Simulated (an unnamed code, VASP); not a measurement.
# SiO2 in two plane-wave programs, part 3 of 3

Wanted: the spread between two codes on one cell, functional and k mesh. The cell is taken from a series of runs on this material, whose earlier steps may have relaxed, scaled, displaced or heated it; both programs get it as it stands.

VASP 6.6.1 and the unnamed code.

So far: The starting structure; the unnamed code: zone-centre phonons, PBEsol, pair 1; VASP: zone-centre phonons, PBEsol, pair 1; Side by side.

## Step 5: unnamed code: zone-centre phonons, PBEsol, pair 2

Level of this step: the unnamed code beside VASP: Kohn-Sham DFT, plane waves, PBEsol (unnamed code).

Second derivatives magnify differences that forces hide, and they need a tight electronic threshold.

The cell is taken from a series of runs on this material, whose earlier steps may have relaxed, scaled, displaced or heated it; both programs get it as it stands.

File input.yaml:

```yaml
crystal:
  lattice:
    - [2.6783214175, 0.0, 0.0]
    - [-1.3391607087, 2.342689331, 0.0]
    - [0.0, 0.0, 28.308]
  atoms:
    - { symbol: Si, position: [0.0, 0.0, 0.3532570298] }
    - { symbol: O, position: [0.3337613791, 0.6675227581, 0.385355401] }
    - { symbol: O, position: [0.6662386209, 0.3324772419, 0.3211586586] }
  periodic: [true, true, false]
kpoints:
  mp_grid: { grid: [12, 12, 1] }
hamiltonian:
  xc: pbesol
  pseudopotentials: { kind: paw, paw: { folder: soft_1 }, xc_functional: pbe }
scf:
  occupations: { method: fixed }
output:
  eigenvalues: true
phonons:
  method: dfpt
```

On the command line:

```
$ dft run input.yaml --threads 4 --pin off --max-ram 16384MiB --backend cpu --events-out ev --progress --plain --runs-dir out
```

Numbers of over 12 decimals in the logs are rounded to 6 here.

The program printed:

```text
[...]
Crystal: 3 atoms, lattice volume = 177.618 Å³
Basis set: ecut = 420 eV, 3517 PW (Γ), exchange–correlation on 40×40×384 points (8 copies of the dense FFT grid, shifted against one another)
Bands: 12, of which v1, the nominal top of the filled ones, is band 8 counted from 1 (7 counted from 0)
Symmetry: 4 space group operations
[...]
k-point 42: bands = [... 4 lower, -13.6598, -12.0146, -10.2710, -9.1970, 1.2039, 3.2957 (3.2957°), 3.8064, 4.8011]
  ° read free of the cell's end (the report's vacuum.weakly_bound_levels)
[...]
ASR residual: 1.529e-4 → 0.000e0 eV/Å²; symmetrization residual: 3.874e-6 eV/Å²
[...]
ASR residual per site (eV/Å²): 5.05e-5 1.53e-4 1.46e-4
  Γ frequencies (cm⁻¹): 0.00 0.00 0.00 536.74 545.06 546.58 568.61 683.32 939.42
[...]
[key lines of the parts left out:]
SCF converged after 10 iterations
Free energy (F): -1745.941603 eV
Fermi energy:    -8.972950 eV
```

It took 21 s on 4 threads of Arm Neoverse V1, shared host; peak memory 0.67 GiB.

## Step 6: VASP: zone-centre phonons, PBEsol, pair 2

The same cell, functional and mesh now go to VASP, with its own data sets.

File INCAR:

```
SYSTEM = SiO2
PREC = Accurate
ENCUT = 600
EDIFF = 1E-08
NELM = 120
ISMEAR = 0
SIGMA = 0.01
LREAL = .FALSE.
ALGO = Normal
GGA = PS
NBANDS = 14
LORBIT = 11
LWAVE = .FALSE.
LCHARG = .FALSE.
ISIF = 2
LDIPOL = .TRUE.
IDIPOL = 3
DIPOL = 0.5 0.5 0.353
LVHAR = .TRUE.
IBRION = 8
LASPH = .TRUE.
GGA_COMPAT = .FALSE.
EFERMI = MIDGAP
NELMDL = -8
KPAR = 2
```

File POSCAR:

```
SiO2
1.0
    2.6783214175      0.0000000000      0.0000000000
   -1.3391607087      2.3426893310      0.0000000000
    0.0000000000      0.0000000000     28.3080000000
Si O
1 2
Direct
    0.0000000000      0.0000000000      0.3532570298
    0.3337613791      0.6675227581      0.3853554010
    0.6662386209      0.3324772419      0.3211586586
```

File KPOINTS:

```
Automatic mesh
0
Gamma
12 12 1
0 0 0
```

Potentials, in the order of the species: Si and O (PBE family, release 64).

On the command line:

```
$ mpirun -np 2 vasp_std
```

The program printed:

```text
[banner, memory and clock lines left out]
running    2 mpi-ranks, on    1 nodes
[...]
[... a notice as in an earlier step ...]

 LDA part: xc-table for (Slater+PW92), standard interpolation
 POSCAR, INCAR and KPOINTS ok, starting setup
[...]
entering main loop
       N       E                     dE             d eps       ncg     rms          rms(c)
DAV:   1     0.165197034163E+03    0.16520E+03   -0.63768E+03  1260   0.938E+02
DAV:   2    -0.788861248672E+01   -0.17309E+03   -0.15244E+03  2078   0.205E+02
DAV:   3    -0.256309168567E+02   -0.17742E+02   -0.17626E+02  1654   0.896E+01
DAV:   4    -0.259464444733E+02   -0.31553E+00   -0.31490E+00  1594   0.135E+01
[...]
DAV:  25    -0.239806824067E+02   -0.15620E-06   -0.85560E-10  1208   0.164E-04    0.368E-05
DAV:  26    -0.239806824702E+02   -0.63503E-07   -0.38408E-10  1166   0.122E-04    0.160E-05
DAV:  27    -0.239806824795E+02   -0.93098E-08   -0.61541E-11  1268   0.611E-05
   1 F= -.23980682E+02 E0= -.23980682E+02  d E =0.000000E+00
[...]
RMM:  11    -0.350902608154E+00   -0.18275E-07   -0.10849E-09  2474   0.515E-05    0.253E-06
RMM:  12    -0.350902618987E+00   -0.10833E-07   -0.73660E-10  2438   0.529E-05    0.172E-06
RMM:  13    -0.350902616516E+00    0.24706E-08    0.14902E-09  2395   0.479E-05    0.104E-06
 first order change of Fermi-energy   0.80867E-01
 force on displaced ion       2 direction 2 :  -0.000 -12.836   0.289
 Linear response progress:
  Degree of freedom:   6/  6
       N       E                     dE             d eps       ncg     rms          rms(c)
RMM:   1    -0.438433782649E+00   -0.43843E+00    0.18696E-01  3185   0.458E+00
RMM:   2    -0.399940333066E+00    0.38493E-01   -0.19682E-02  2344   0.106E+00    0.271E-01
RMM:   3    -0.400326850411E+00   -0.38652E-03   -0.39364E-03  2300   0.401E-01    0.117E-01
RMM:   4    -0.400902587696E+00   -0.57574E-03   -0.29434E-04  2435   0.112E-01    0.563E-02
[...]
RMM:  21    -0.401454331108E+00   -0.58508E-07   -0.12828E-07  2416   0.509E-05    0.333E-07
RMM:  22    -0.401454362387E+00   -0.31280E-07   -0.11922E-07  2407   0.490E-05    0.214E-07
RMM:  23    -0.401454381509E+00   -0.19121E-07   -0.10234E-07  2404   0.484E-05    0.936E-08
 first order change of Fermi-energy  -0.28609E+01
 force on displaced ion       2 direction 3 :   0.000   0.303 -31.664
 Linear response finished
```

OUTCAR, selected parts (step 6):

```text
  Total        0.0078491     -0.6846897     -0.0272046     -0.0000000     -0.0049915     -0.0000000
  in kB        0.0708020     -6.1761494     -0.2453957     -0.0000000     -0.0450248     -0.0000000
  external PRESSURE =      -2.1169144 kB  Pullay stress =       0.0000000 kB

 POSITION                                       TOTAL-FORCE (eV/Angst)
 -----------------------------------------------------------------------------------
      0.00000      0.00000     10.00000         0.000000     -0.000000      0.000000
      0.00000      1.56380     10.90864        -0.000000     -0.002700      0.034289
      1.33916      0.77889      9.09136         0.000000      0.002700     -0.034289
 -----------------------------------------------------------------------------------
    total drift:                                0.000000     -0.000000      0.000035

[... 1 part as in an earlier step ...]

[... 1 further part left out ...]
```

## Step 7: Comparison

Compared:

```
                              quantity  unnamed   VASP  difference
frequency 1 of the sorted lists (cm⁻¹)     0.0  -138.7      +138.7
```

That frequency is where the two lists differ most. Here are all the zone-centre modes by rising frequency (cm⁻¹; imaginary ones negative). Three are rigid translations and should lie at zero:

```
program                                                         modes
 unnamed      0.0, 0.0, 0.0, 536.7, 545.1, 546.6, 568.6, 683.3, 939.4
   VASP  -138.7, -0.1, 0.0, 540.4, 549.6, 555.2, 577.5, 685.1, 1009.6
```

Not compared: the zone-centre modes one by one (VASP has an acoustic mode far from zero). Where the cell holds vacuum, a pressure given here is an average over it and none of the material.

## Step 8: VASP: zone-centre phonons, PBEsol, pair 3

Second derivatives magnify differences that forces hide, and they need a tight electronic threshold.

INCAR is that of step 6.

File POSCAR:

```
SiO2
1.0
    2.7051046317      0.0000000000      0.0000000000
   -1.3525523158      2.3426893310      0.0000000000
    0.0000000000      0.0000000000     28.3080000000
Si O
1 2
Direct
    0.0000000000      0.0000000000      0.3532570298
    0.3333333333      0.6666666667      0.3852211980
    0.6666666667      0.3333333333      0.3212928616
```

KPOINTS is that of step 6.

On the command line:

```
$ mpirun -np 2 vasp_std
```

The program printed:

```text
[... set-up lines as in an earlier step ...]
 entering main loop
       N       E                     dE             d eps       ncg     rms          rms(c)
DAV:   1     0.164282303370E+03    0.16428E+03   -0.63552E+03   556   0.933E+02
DAV:   2    -0.903792000125E+01   -0.17332E+03   -0.14981E+03   934   0.207E+02
DAV:   3    -0.256738764630E+02   -0.16636E+02   -0.16545E+02   748   0.874E+01
DAV:   4    -0.259509454920E+02   -0.27707E+00   -0.27676E+00   700   0.131E+01
[...]
DAV:  26    -0.239769845357E+02   -0.58523E-07   -0.31813E-10   512   0.104E-04    0.147E-05
DAV:  27    -0.239769845474E+02   -0.11630E-07   -0.83419E-11   536   0.575E-05    0.500E-06
DAV:  28    -0.239769845524E+02   -0.50713E-08    0.37642E-11   458   0.317E-05
   1 F= -.23976985E+02 E0= -.23976985E+02  d E =0.000000E+00
 Linear response reoptimize wavefunctions to high precision
DAV:   1    -0.239769845541E+02   -0.16244E-08    0.26839E-11   482   0.198E-05
DAV:   2    -0.239769845540E+02    0.56389E-10    0.42437E-11   554   0.670E-06
 Linear response DOF=           4
 Linear response progress:
[...]
RMM:  11    -0.350931139887E+00   -0.31435E-07    0.29738E-08  4329   0.264E-05    0.138E-06
RMM:  12    -0.350931155336E+00   -0.15449E-07    0.10264E-08  4214   0.197E-05    0.256E-07
RMM:  13    -0.350931155724E+00   -0.38847E-09    0.28886E-08  3943   0.187E-05    0.993E-08
 first order change of Fermi-energy  -0.21389E-04
 force on displaced ion       2 direction 1 : -12.933   0.001   0.000
 Linear response progress:
  Degree of freedom:   4/  4
       N       E                     dE             d eps       ncg     rms          rms(c)
RMM:   1    -0.434224660522E+00   -0.43422E+00    0.21070E-01  1393   0.455E+00
RMM:   2    -0.399420798866E+00    0.34804E-01   -0.19114E-02  1030   0.104E+00    0.268E-01
RMM:   3    -0.399824228179E+00   -0.40343E-03   -0.38704E-03  1008   0.397E-01    0.115E-01
RMM:   4    -0.400395756440E+00   -0.57153E-03   -0.28552E-04  1060   0.111E-01    0.559E-02
[...]
RMM:  22    -0.400948116526E+00   -0.22619E-07   -0.29266E-08  1038   0.240E-05    0.166E-07
RMM:  23    -0.400948133712E+00   -0.17186E-07   -0.26624E-08  1027   0.238E-05    0.125E-07
RMM:  24    -0.400948134053E+00   -0.34111E-09   -0.28679E-08   981   0.235E-05    0.751E-08
 first order change of Fermi-energy  -0.28219E+01
 force on displaced ion       2 direction 3 :   0.000  -0.000 -31.095
 Linear response finished
```

Parts of OUTCAR (step 8):

```text
  Total       -0.8778148     -0.8778148     -0.0314075     -0.0000000      0.0000000      0.0000000
  in kB       -7.8398096     -7.8398096     -0.2805022     -0.0000000      0.0000000      0.0000000
  external PRESSURE =      -5.3200404 kB  Pullay stress =       0.0000000 kB

 POSITION                                       TOTAL-FORCE (eV/Angst)
 -----------------------------------------------------------------------------------
      0.00000      0.00000     10.00000         0.000000     -0.000000      0.000000
     -0.00000      1.56179     10.90484         0.000000      0.000000      0.032140
      1.35255      0.78090      9.09516        -0.000000     -0.000000     -0.032140
 -----------------------------------------------------------------------------------
    total drift:                                0.000000      0.000000      0.000050

[... 2 further parts left out ...]
```

## Step 9: unnamed code: zone-centre phonons, PBEsol, pair 3

The same cell, functional and mesh now go to the unnamed code, which takes its cutoff from its data sets.

The cell is taken from a series of runs on this material, whose earlier steps may have relaxed, scaled, displaced or heated it; both programs get it as it stands.

input.yaml, the sections that differ from step 5:

```yaml
crystal:
  lattice:
    - [2.7051046317, 0.0, 0.0]
    - [-1.3525523158, 2.342689331, 0.0]
    - [0.0, 0.0, 28.308]
  atoms:
    - { symbol: Si, position: [0.0, 0.0, 0.3532570298] }
    - { symbol: O, position: [0.3333333333, 0.6666666667, 0.385221198] }
    - { symbol: O, position: [0.6666666667, 0.3333333333, 0.3212928616] }
  periodic: [true, true, false]
# kpoints, hamiltonian, scf, output, phonons: as in step 5
```

On the command line:

```
$ dft run input.yaml --threads 4 --pin off --max-ram 16384MiB --backend cpu --events-out ev --progress --plain --runs-dir out
```

The program printed:

```text
[...]
Crystal: 3 atoms, lattice volume = 179.394 Å³
Basis set: ecut = 420 eV, 3545 PW (Γ), exchange–correlation on 40×40×384 points (8 copies of the dense FFT grid, shifted against one another)
Bands: 12, of which v1, the nominal top of the filled ones, is band 8 counted from 1 (7 counted from 0)
Symmetry: 12 space group operations
[...]
k-point 42: bands = [... 4 lower, -13.6170, -11.9731, -10.2297, -9.1356, 1.1231, 3.2494 (3.2494°), 3.7307, 4.8020]
  ° read free of the cell's end (the report's vacuum.weakly_bound_levels)
[...]
ASR residual: 1.975e-4 → 0.000e0 eV/Å²; symmetrization residual: 8.201e-6 eV/Å²
[...]
ASR residual per site (eV/Å²): 7.01e-5 1.97e-4 1.95e-4
  Γ frequencies (cm⁻¹): 0.00 0.00 0.00 538.90 538.90 548.06 548.06 677.45 930.32
[...]
[key lines of the parts left out:]
SCF converged after 10 iterations
Free energy (F): -1745.935224 eV
Fermi energy:    -8.940901 eV
```

The job ended after 16 s (4 threads of Arm Neoverse V1, shared host; peak memory 0.67 GiB).

## Step 10: Side by side

Both answers:

```
                              quantity  unnamed   VASP  difference
frequency 1 of the sorted lists (cm⁻¹)     0.0  -138.3      +138.3
```

That frequency is where the two lists differ most. Here are all the zone-centre modes by rising frequency (cm⁻¹; imaginary ones negative). Three are rigid translations and should lie at zero:

```
program                                                         modes
 unnamed      0.0, 0.0, 0.0, 538.9, 538.9, 548.1, 548.1, 677.5, 930.3
   VASP  -138.3, -0.1, -0.1, 543.0, 543.0, 556.7, 556.7, 678.7, 999.8
```

Not compared: the zone-centre modes one by one (VASP has an acoustic mode far from zero). Where the cell holds vacuum, a pressure given here is an average over it and none of the material.

## Step 11: Outcome

| Item | Value |
| --- | --- |
| difference in frequency 1 of the sorted lists (zone-centre phonons, PBEsol, pair 1) | 139 cm⁻¹ |
| difference in frequency 1 of the sorted lists (zone-centre phonons, PBEsol, pair 2) | 139 cm⁻¹ |
| difference in frequency 1 of the sorted lists (zone-centre phonons, PBEsol, pair 3) | 138 cm⁻¹ |

The difference in frequency 1 of the sorted lists is 139 cm⁻¹ (zone-centre phonons, PBEsol, pair 1). What causes the difference of the zone-centre phonons, PBEsol, pair 1 pair stays open here. What causes the difference of the zone-centre phonons, PBEsol, pair 2 pair stays open here. What causes the difference of the zone-centre phonons, PBEsol, pair 3 pair stays open here. Such differences can come from data sets, numerical settings and the points named under the comparisons, not from the functional's error against experiment.

## Correction: the dipole correction in a response run

Step 3, named below, is in an earlier part.

The input of VASP's phonon run in step 6 combines linear response (IBRION = 8) with the dipole correction (LDIPOL). VASP doesn't warn of that, but in this version the combination can spoil the modes that move atoms along the normal. The modes show it: a free slab can be moved in any direction at no cost, so three of them must be zero, yet only two lie within 10 cm⁻¹ of zero.

The rerun leaves the dipole correction out. Changes to INCAR:

```diff
-LDIPOL = .TRUE.
-IDIPOL = 3
-DIPOL = 0.5 0.5 0.353
-LVHAR = .TRUE.
-KPAR = 2
+KPAR = 4
```

KPAR shares the k points among the ranks. The runs of the test:

| run | LDIPOL |
| --- | --- |
| first run | on |
| rerun | off |
| finite displacements | on |

The modes in cm⁻¹, with imaginary ones negative and each column sorted, so that a row need not be the same vibration throughout:

| no. | first run | rerun | finite displacements | unnamed code, unchanged |
| --- | --- | --- | --- | --- |
| 1 | -138.7 | -0.2 | -0.2 | 0.0 |
| 2 | -0.1 | -0.1 | -0.1 | 0.0 |
| 3 | 0.0 | 0.0 | 0.0 | 0.0 |
| 4 | 540.4 | 540.4 | 540.6 | 536.7 |
| 5 | 549.6 | 549.6 | 549.1 | 545.1 |
| 6 | 555.2 | 555.1 | 555.3 | 546.6 |
| 7 | 577.5 | 577.5 | 577.5 | 568.6 |
| 8 | 685.1 | 682.5 | 682.1 | 683.3 |
| 9 | 1009.6 | 929.7 | 936.3 | 939.4 |

Finite displacements (IBRION = 6) are an independent check, and do work with the dipole correction. Row by row, the rerun and that check differ by at most 6.6 cm⁻¹. The first run was on 2 MPI ranks of Intel Xeon Platinum 8259CL at 2.50GHz (Skylake/Cascade Lake), shared host. The new runs used another build of VASP 6.6.1, on 4 MPI ranks of AMD EPYC (Zen 3) in a virtual machine, shared host.

Other runs of this study shared this setting, and were rerun too (modes are numbered from the lowest):

| run | quantity | first | rerun |
| --- | --- | --- | --- |
| PBEsol phonon run, first cell vector 2.705 Å (step 3) | mode 1 (cm⁻¹) | -138.8 | -0.2 |
|  | mode 9 (cm⁻¹) | 1009.8 | 929.9 |
| PBEsol phonon run, first cell vector 2.705 Å (step 8) | mode 1 (cm⁻¹) | -138.3 | -0.3 |
|  | mode 9 (cm⁻¹) | 999.8 | 920.0 |

Row by row, the first run and the rerun differ most at no. 1 (-138.7 against -0.2 cm⁻¹) and no. 9 (1009.6 against 929.7 cm⁻¹). Row by row, the rerun and the unnamed code differ by at most 9.7 cm⁻¹. These values supersede the first ones. Other numbers and conclusions above still rest on the first settings, and may be off too.

[Lines on the potential files, build, host, timing and source positions are cut from VASP's logs without a mark.]

[Logs are printed without paths, hosts, clocks, repeated set-up lines and the standing remarks that a program may print on its own settings, such as how far it seeks lower states.]

[Hosts, paths, dates, database ids (printed as entryN), source tags and the programs' standing remarks are cut or masked in the printed files.]

[VASP runs that did not converge can be left out without a line of their own.]
